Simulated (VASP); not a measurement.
## CaO (Lime): excitons from the Bethe-Salpeter equation

Wanted: the lowest vertical excitons of CaO (Lime) and its absorption. The cell is of the rock-salt type, one of the forms listed for this formula. The start is a cell from a database of measured crystal structures.

Calculated with VASP 6.6.1; PBE; plane waves and PAW (Ca_sv_GW, O_GW), in the first sound run; inputs show where later runs differ.

This is a report of a sequence of runs, with most program output left out.

### 1. Starting point

The structure is cubic, space group Fm-3m (No. 225). The conventional cell has a = 4.813 Å, b = 4.813 Å, c = 4.813 Å, α = 90.00°, β = 90.00°, γ = 90.00°. Ca has 6 O at 2.41 Å nearest. Nearest to O lie 6 Ca at 2.41 Å. Farther neighbours and most contacts between anions are not listed.

Structure file:

```xyz
2
Lattice="0.0000 2.4065 2.4065 2.4065 0.0000 2.4065 2.4065 2.4065 0.0000" Properties=species:S:1:pos:R:3 pbc="T T T"
Ca    0.0000    0.0000    0.0000
O     2.4065    2.4065    2.4065
```

### 2. Ground state

The orbitals come from a self-consistent PBE run with a tight EDIFF and a narrow smearing. KPOINTS_OPT adds the bands along a path, which shows whether the mesh holds the band edges.

File INCAR:

```
SYSTEM = CaO
PREC = Accurate
ENCUT = 440
EDIFF = 1E-08
NELM = 100
ISMEAR = 0
SIGMA = 0.01
LREAL = .FALSE.
ALGO = Normal
GGA = PE
NBANDS = 14
LORBIT = 11
LWAVE = .TRUE.
LCHARG = .FALSE.
KPAR = 8
```

File POSCAR:

```
CaO
1.0
    0.0000000000      2.4065000000      2.4065000000
    2.4065000000      0.0000000000      2.4065000000
    2.4065000000      2.4065000000      0.0000000000
Ca O
1 1
Direct
    0.0000000000      0.0000000000      0.0000000000
    0.5000000000      0.5000000000      0.5000000000
```

File KPOINTS:

```
Automatic mesh
0
Gamma
8 8 8
0 0 0
```

File KPOINTS_OPT:

```
Line mode
12
Line-mode
Reciprocal
  0.00000000   0.00000000   0.00000000 GAMMA
  0.50000000   0.00000000   0.50000000 X

  0.50000000   0.00000000   0.50000000 X
  0.50000000   0.25000000   0.75000000 W

  0.50000000   0.25000000   0.75000000 W
  0.37500000   0.37500000   0.75000000 K

  0.37500000   0.37500000   0.75000000 K
  0.00000000   0.00000000   0.00000000 GAMMA

  0.00000000   0.00000000   0.00000000 GAMMA
  0.50000000   0.50000000   0.50000000 L

  0.50000000   0.50000000   0.50000000 L
  0.62500000   0.25000000   0.62500000 U

  0.62500000   0.25000000   0.62500000 U
  0.50000000   0.25000000   0.75000000 W

  0.50000000   0.25000000   0.75000000 W
  0.50000000   0.50000000   0.50000000 L

  0.50000000   0.50000000   0.50000000 L
  0.37500000   0.37500000   0.75000000 K

  0.62500000   0.25000000   0.62500000 U
  0.50000000   0.00000000   0.50000000 X
```

Potentials, in the order of the species: Ca_sv_GW and O_GW (PBE family, release 64).

Command:

```sh
$ mpirun -np 8 vasp_std
```

It took 7.4 s on 8 MPI ranks of Intel Xeon Platinum 8259CL at 2.50GHz (Skylake/Cascade Lake), shared host; peak memory 1.2 GiB.

This step gave:

* free energy (TOTEN): -17.77 eV
* Fermi energy: 4.639 eV
* pressure: -1.763 GPa
* least gap on mesh and path: 3.654 eV
* least direct gap on mesh and path: 4.034 eV

The highest empty bands on the path are converged less tightly, to about 0.1 eV. The electronic bands at the labelled points (eV, zero at the valence-band top; v1 is the highest filled band, c1 the lowest empty one):

| point | v3 | v2 | v1 | c1 | c2 | c3 | c4 |
| --- | --- | --- | --- | --- | --- | --- | --- |
| Γ | 0.00 | 0.00 | 0.00 | 4.70 | 6.23 | 6.23 | 6.23 |
| 0.45 of the way | -1.58 | -0.27 | -0.27 | 4.89 | 6.38 | 7.81 | 7.81 |
| X | -1.31 | -0.38 | -0.38 | 3.65 | 8.02 | 8.87 | 9.51 |
| 0.45 of the way | -1.27 | -0.78 | -0.62 | 4.35 | 8.23 | 8.45 | 9.31 |
| W | -1.27 | -1.07 | -1.07 | 6.31 | 6.31 | 8.36 | 9.51 |
| 0.45 of the way | -1.30 | -1.17 | -0.89 | 5.52 | 7.24 | 8.42 | 9.37 |
| K | -1.33 | -1.22 | -0.78 | 5.14 | 7.97 | 8.53 | 9.02 |
| 0.45 of the way | -1.91 | -0.99 | -0.64 | 6.18 | 7.17 | 7.36 | 8.15 |
| Γ | 0.00 | 0.00 | 0.00 | 4.70 | 6.23 | 6.23 | 6.23 |
| 0.45 of the way | -1.34 | -0.57 | -0.57 | 6.19 | 6.57 | 7.03 | 7.03 |
| L | -2.61 | -1.18 | -1.18 | 7.04 | 8.34 | 8.34 | 8.45 |
| 0.45 of the way | -2.23 | -1.15 | -1.07 | 6.67 | 7.32 | 8.49 | 9.06 |
| U | -1.33 | -1.22 | -0.78 | 5.14 | 7.97 | 8.53 | 9.02 |
| 0.45 of the way | -1.31 | -1.19 | -0.86 | 5.41 | 7.42 | 8.45 | 9.31 |
| W | -1.27 | -1.07 | -1.07 | 6.31 | 6.31 | 8.36 | 9.51 |
| 0.45 of the way | -1.95 | -1.11 | -1.03 | 6.68 | 6.72 | 8.82 | 8.84 |
| L | -2.61 | -1.18 | -1.18 | 7.04 | 8.34 | 8.34 | 8.45 |
| 0.45 of the way | -2.23 | -1.15 | -1.07 | 6.67 | 7.32 | 8.49 | 9.06 |
| K | -1.33 | -1.22 | -0.78 | 5.14 | 7.97 | 8.53 | 9.02 |
| jump to U | -1.33 | -1.22 | -0.78 | 5.14 | 7.97 | 8.53 | 9.02 |
| 0.45 of the way | -1.29 | -0.75 | -0.52 | 4.16 | 8.24 | 8.83 | 9.17 |
| X | -1.31 | -0.38 | -0.38 | 3.65 | 8.02 | 8.87 | 9.51 |

Of the projections kept (Ca, O), the largest for each band there; the rest of the weight can lie on other orbitals:

| point | v3 | v2 | v1 | c1 | c2 | c3 | c4 |
| --- | --- | --- | --- | --- | --- | --- | --- |
| Γ | O 0.99 | O 0.99 | O 0.99 | Ca 0.78 | Ca 1.00 | Ca 1.00 | Ca 1.00 |
| X | O 0.88 | O 0.96 | O 0.96 | Ca 1.00 | Ca 0.89 | Ca 1.00 | Ca 1.00 |
| W | O 0.82 | O 0.88 | O 0.88 | Ca 0.82 | Ca 0.82 | Ca 0.92 | Ca 1.00 |
| K | O 0.82 | O 0.87 | O 0.89 | Ca 0.86 | Ca 0.81 | Ca 0.89 | Ca 1.00 |
| Γ | O 0.99 | O 0.99 | O 0.99 | Ca 0.78 | Ca 1.00 | Ca 1.00 | Ca 1.00 |
| L | O 0.67 | O 0.83 | O 0.83 | Ca 0.68 | Ca 0.93 | Ca 0.93 | Ca 0.64 |

The cell has a gap of 3.65 eV on mesh and path.

### 3. Empty bands

ALGO = Exact makes the empty bands from the converged ground state in one step. LOPTICS writes the k-derivatives of the orbitals (WAVEDER), which give the long-wavelength limit of the screening.

File INCAR:

```
SYSTEM = CaO
PREC = Accurate
ENCUT = 440
ISMEAR = 0
SIGMA = 0.01
LREAL = .FALSE.
GGA = PE
NBANDS = 64
ALGO = Exact
NELM = 1
LWAVE = .TRUE.
LCHARG = .FALSE.
LOPTICS = .TRUE.
NEDOS = 1000
CSHIFT = 0.1
```

POSCAR is that of step 2.

KPOINTS is that of step 2.

Command:

```sh
$ mpirun -np 8 vasp_std
```

Run time: 6.8 s. Hardware: 8 MPI ranks; peak memory 1.1 GiB.

The gap is read at the computed k points alone, so it is an upper bound if they miss the band edges.

Numbers from this step:

```yaml
gap_on_the_k_mesh: 3.654 eV
least_direct_gap_on_the_k_mesh: 4.034 eV
```

WAVECAR now holds 64 bands for 16 electrons. Its independent-particle dielectric tensor has xx, yy, zz = 3.9, 3.9, 3.9 on this mesh, which isn't tested for convergence in mesh or bands and lacks local fields.

### 4. G0W0

This step: G0W0 on PBE; plane waves and PAW (Ca_sv_GW, O_GW) (VASP 6.6.1).

One pass of GW corrects the levels to first order, with G and W from the starting orbitals. LWAVE keeps the quasiparticle levels in WAVECAR, and the W files hold the screened interaction for the next step.

File INCAR:

```
SYSTEM = CaO
PREC = Accurate
ENCUT = 440
ISMEAR = 0
SIGMA = 0.01
LREAL = .FALSE.
GGA = PE
NBANDS = 64
ALGO = EVGW0
NELMGW = 1
ENCUTGW = 100
NOMEGA = 48
PRECFOCK = Fast
NBANDSGW = 16
LWAVE = .TRUE.
LCHARG = .FALSE.
```

POSCAR is that of step 3.

KPOINTS is that of step 3.

Command:

```sh
$ mpirun -np 8 vasp_std
```

The job ended after 2.8 min (8 MPI ranks; peak memory 2.2 GiB; 18 min of CPU time).

Numbers from this step:

```
quasiparticle gap on the mesh                 : 5.76 eV
smallest direct quasiparticle gap on the mesh : 6.096 eV
gap of the starting orbitals on the mesh      : 3.654 eV
```

GW takes the gap from 3.654 to 5.760 eV. The value holds for 64 bands, ENCUTGW = 100 eV and this mesh, and isn't shown to be converged in them.

### 5. BSE, Tamm-Dancoff

This step: BSE on G0W0 on PBE; plane waves and PAW (Ca_sv_GW, O_GW) (VASP 6.6.1).

The Bethe-Salpeter equation adds the screened attraction of electron and hole to the quasiparticle pairs; ANTIRES = 0 leaves out the coupling to antiresonant pairs.

File INCAR:

```
SYSTEM = CaO
PREC = Accurate
ENCUT = 440
ISMEAR = 0
SIGMA = 0.01
LREAL = .FALSE.
GGA = PE
NBANDS = 64
ALGO = BSE
NBANDSO = 3
NBANDSV = 4
OMEGAMAX = 25
NEDOS = 1000
CSHIFT = 0.1
PRECFOCK = Fast
LWAVE = .FALSE.
LCHARG = .FALSE.
ENCUTGW = 100
ANTIRES = 0
```

POSCAR is that of step 4.

KPOINTS is that of step 4.

Command:

```sh
$ mpirun -np 8 vasp_std
```

Wall time 2 min (8 MPI ranks); peak memory 4.2 GiB.

This step gave:

```yaml
lowest_excitation: 5.584 eV
direct_gap_less_the_lowest_excitation: 0.5118 eV
```

The imaginary dielectric function, xx has structure finer than the step of the table below, so its rows give means over 1 eV, whole bins alone (the curve runs from 0 to 25 eV). Peaks (eV: height): 5.7: 5.89, 6.0: 5.25, 6.3: 8.68, 6.8: 3.70, 7.6: 5.65, 9.1: 4.96, 11.7: 3.24.

From 3 filled and 4 empty bands alone, without any pair above OMEGAMAX = 25 eV, so strength is missing wherever others contribute; lines are broadened by CSHIFT, which also makes the tail under the first line. Table of imaginary dielectric function, xx by photon energy; means over each step:

| photon energy (eV) | imaginary dielectric function, xx |
| --- | --- |
| 1 | 0.00671 |
| 2 | 0.0156 |
| 3 | 0.0311 |
| 4 | 0.0712 |
| 5 | 0.493 |
| 6 | 4.86 |
| 7 | 2.59 |
| 8 | 3.39 |
| 9 | 2.70 |
| 10 | 1.99 |
| 11 | 2.00 |
| 12 | 2.12 |
| 13 | 0.671 |
| 14 | 0.145 |
| 15 | 0.0293 |
| 16 | 0.0168 |
| 17 | 0.0114 |
| 18 | 0.00833 |
| 19 | 0.00637 |
| 20 | 0.00505 |
| 21 | 0.00407 |
| 22 | 0.00337 |
| 23 | 0.00283 |
| 24 | 0.00239 |

Some of the lowest 40 states alone, with states under 2.5 meV apart joined, scaled to the strongest line shown. Exciton lines, with heights relative to the strongest:

| position (eV) | lines merged | oscillator strength |
| --- | --- | --- |
| 5.584 | 3 | 28 |
| 5.677 | 3 | 0.0 |
| 5.682 | 3 | 59 |
| 6.003 | 3 | 0.0 |
| 6.007 | 3 | 55 |
| 6.064 | 3 | 0.0 |
| 6.067 | 3 | 0.0 |
| 6.328 | 3 | 100 |
| 6.333 | 3 | 0.0 |
| 6.369 | 3 | 20 |
| 6.415 | 3 | 0.0 |
| 6.422 | 2 | 0.0 |
| 6.428 | 1 | 0.0 |

The lowest excitation lies at 5.584 eV, -512 meV against the direct gap of these orbitals. No second mesh in this session tests these energies, peaks and heights.

### 6. Independent quasiparticles

This step: BSE on G0W0 on PBE, independent quasiparticles; plane waves and PAW (Ca_sv_GW, O_GW) (VASP 6.6.1).

With LADDER and LHARTREE off the pairs don't interact at all, so the lowest line must equal the direct gap.

Edit INCAR of step 5 so:

```diff
@@ -19 +19,3 @@
 ANTIRES = 0
+LADDER = .FALSE.
+LHARTREE = .FALSE.
```

POSCAR is that of step 5.

KPOINTS is that of step 5.

Command:

```sh
$ mpirun -np 8 vasp_std
```

It took 67 s on 8 MPI ranks; peak memory 4 GiB.

This step gave:

| Property | Result |
| --- | --- |
| lowest excitation | 6.096 eV |

The imaginary dielectric function, xx has structure finer than the step of the table below, so its rows give means over 0.5 eV, whole bins alone (the curve runs from 0 to 25 eV). Peaks (eV: height): 7.13: 3.61, 7.51: 2.87, 8.63: 4.35, 11.21: 3.54, 13.01: 4.72.

From 3 filled and 4 empty bands alone, without any pair above OMEGAMAX = 25 eV, so strength is missing wherever others contribute; lines are broadened by CSHIFT, which also makes the tail under the first line. Table of imaginary dielectric function, xx by photon energy; means over each step:

photon energy (eV), imaginary dielectric function, xx and a bar:
```
      0.5       0.00 
      1.0       0.00 
      1.5       0.01 
      2.0       0.01 
      2.5       0.01 
      3.0       0.01 
      3.5       0.02 
      4.0       0.02 
      4.5       0.03 
      5.0       0.05 
      5.5       0.08 #
      6.0       0.44 ###
      6.5       0.86 ######
      7.0       2.40 #################
      7.5       2.33 ################
      8.0       1.89 #############
      8.5       3.48 ########################
      9.0       2.65 ###################
      9.5       2.61 ##################
     10.0       3.00 #####################
     10.5       3.19 ######################
     11.0       3.14 ######################
     11.5       2.38 #################
     12.0       2.20 ###############
     12.5       2.73 ###################
     13.0       4.29 ##############################
     13.5       2.35 ################
     14.0       1.23 #########
     14.5       0.65 #####
     15.0       0.13 #
     15.5       0.06 
     16.0       0.04 
     16.5       0.03 
     17.0       0.02 
     17.5       0.02 
     18.0       0.01 
     18.5       0.01 
     19.0       0.01 
     19.5       0.01 
     20.0       0.01 
     20.5       0.01 
     21.0       0.01 
     21.5       0.01 
     22.0       0.01 
     22.5       0.00 
     23.0       0.00 
     23.5       0.00 
     24.0       0.00 
     24.5       0.00
```

The lowest excitation lies at 6.096 eV, +512 meV against the Tamm-Dancoff singlet. No second mesh in this session tests these energies, peaks and heights.

### 7. Summary

This step: BSE on G0W0 on PBE; plane waves and PAW (VASP 6.6.1).

No new run; the numbers come from the runs before.

Cost is wall time times ranks on a shared host, for this step alone, without the steps before it. Excitations by level:

| level | first excitation (eV) | cost (core minutes) |
| --- | --- | --- |
| BSE, Tamm-Dancoff | 5.584 | 15.87 |
| independent quasiparticles | 6.096 | 8.93 |

### 8. Outcome

| Quantity | Value |
| --- | --- |
| BSE, Tamm-Dancoff | lowest vertical excitation 5.584 eV; direct gap 6.096 eV |
| independent quasiparticles | lowest vertical excitation 6.096 eV; direct gap 6.096 eV |

**Reading.** The Bethe-Salpeter equation puts the lowest vertical singlet excitation at 5.584 eV, 0.51 eV below the direct gap of 6.096 eV; the states within 10 meV of it carry 28 % of the strength of the strongest such group among the lowest 40 states. Attraction and local fields together move the centre of weight of eps2 xx over the computed range by -1.91 eV against the run of independent quasiparticles. The spectra were run on one mesh, so the distance from the gap isn't shown to be converged; coarse meshes tend to overstate it. Bands, response cutoff and mesh of the GW step weren't tested in this session. Only vertical pairs enter; the least gap on the mesh is indirect, 5.760 eV, and its phonon-assisted absorption is absent. Only the bands set by NBANDSO and NBANDSV form pairs, and any pair above OMEGAMAX = 25 eV is dropped, so the spectrum is that of this window; the window can cut degenerate bands. Not tabulated here, as repeats of values shown or as unfit to read for their mesh, reference level or band range: eps2 curves (empty bands); eps1 curves and static values (BSE, empty bands, independent quasiparticles); line lists of runs without attraction (independent quasiparticles).

### Rerun on a finer frequency grid

VASP gave no warning about it, but the frequency grid of the run of step 4 is coarse. The input set NOMEGA = 48 and nothing else about the grid, which reaches 322 eV with a spacing of 1.20 eV near 10 eV. A coarse grid also brings a wide broadening, because the default CSHIFT goes as OMEGAMAX/NOMEGA, and that shifts the quasiparticle levels.

The rerun takes more frequencies, sets the end of the grid's dense part (OMEGAMAX), and fixes CSHIFT so that grid and broadening can be tested one at a time. After a fresh ground state and empty bands, the GW step runs with these changes:

```diff
-NOMEGA = 48
+NOMEGA = 384
+MAXMEM = 1400
+OMEGAMAX = 30
+CSHIFT = 0.2
```

MAXMEM only caps each rank's memory. All runs of the test:

| run | NOMEGA | OMEGAMAX (eV) | CSHIFT (eV) | spacing near 10 eV (eV) | gap (eV) | wall time |
| --- | --- | --- | --- | --- | --- | --- |
| first run | 48 | default | default | 1.20 | 5.760 | 2.8 min |
| the same again | 48 | default | default | 1.20 | 5.760 | 4.8 min |
| test | 192 | 30 | 0.4 | 0.30 | 5.735 | 4.5 min |
| test | 192 | 30 | 0.2 | 0.30 | 5.725 | 4.8 min |
| rerun | 384 | 30 | 0.2 | 0.15 | 5.723 | 3.2 min |

Doubling the grid from 192 to 384 points moves the gap by 2 meV. Halving the broadening from 0.4 to 0.2 eV moves it by 10 meV. That leaves about 0.02 eV of doubt from the frequency integration. The first run was on 8 MPI ranks of Intel Xeon Platinum 8259CL at 2.50GHz (Skylake/Cascade Lake), shared host. The new runs used another build of VASP 6.6.1, on 8 MPI ranks of AMD EPYC (Zen 4) in a virtual machine, shared host.

The Bethe-Salpeter steps read the quasiparticle levels and the screening, so they were run again on the new ones:

| step | lowest excitation, first (eV) | rerun (eV) | below the direct gap, first (eV) | below it, rerun (eV) | wall time |
| --- | --- | --- | --- | --- | --- |
| BSE, Tamm-Dancoff | 5.584 | 5.546 | 0.512 | 0.511 | 2 min → 2.2 min |
| independent quasiparticles | 6.096 | 6.057 | 0.000 | 0.000 | 67 s → 50 s |

The quasiparticle gap on this mesh is 5.72 eV, not 5.76 eV: the first grid put it 0.04 eV too high. The GW correction to the starting gap is +2.07 eV in place of +2.11 eV. The smallest direct gap goes from 6.10 to 6.06 eV. Anything else that rests on VASP's first quasiparticle levels still carries the first grid's error. The reruns keep the bands, response cutoff and k mesh of the first, so they say nothing about convergence in those.

[Lines on the potential files, build, host, timing and source positions are cut from VASP's logs without a mark.]

[Logs are printed without paths, hosts, clocks, repeated set-up lines and the standing remarks that a program may print on its own settings, such as how far it seeks lower states.]

[Hosts, paths, dates, database ids (printed as entryN), source tags and the programs' standing remarks are cut or masked in the printed files.]

[Pressures printed for these runs are not shown converged in the cutoff: they can be off by several GPa and have the wrong sign.]
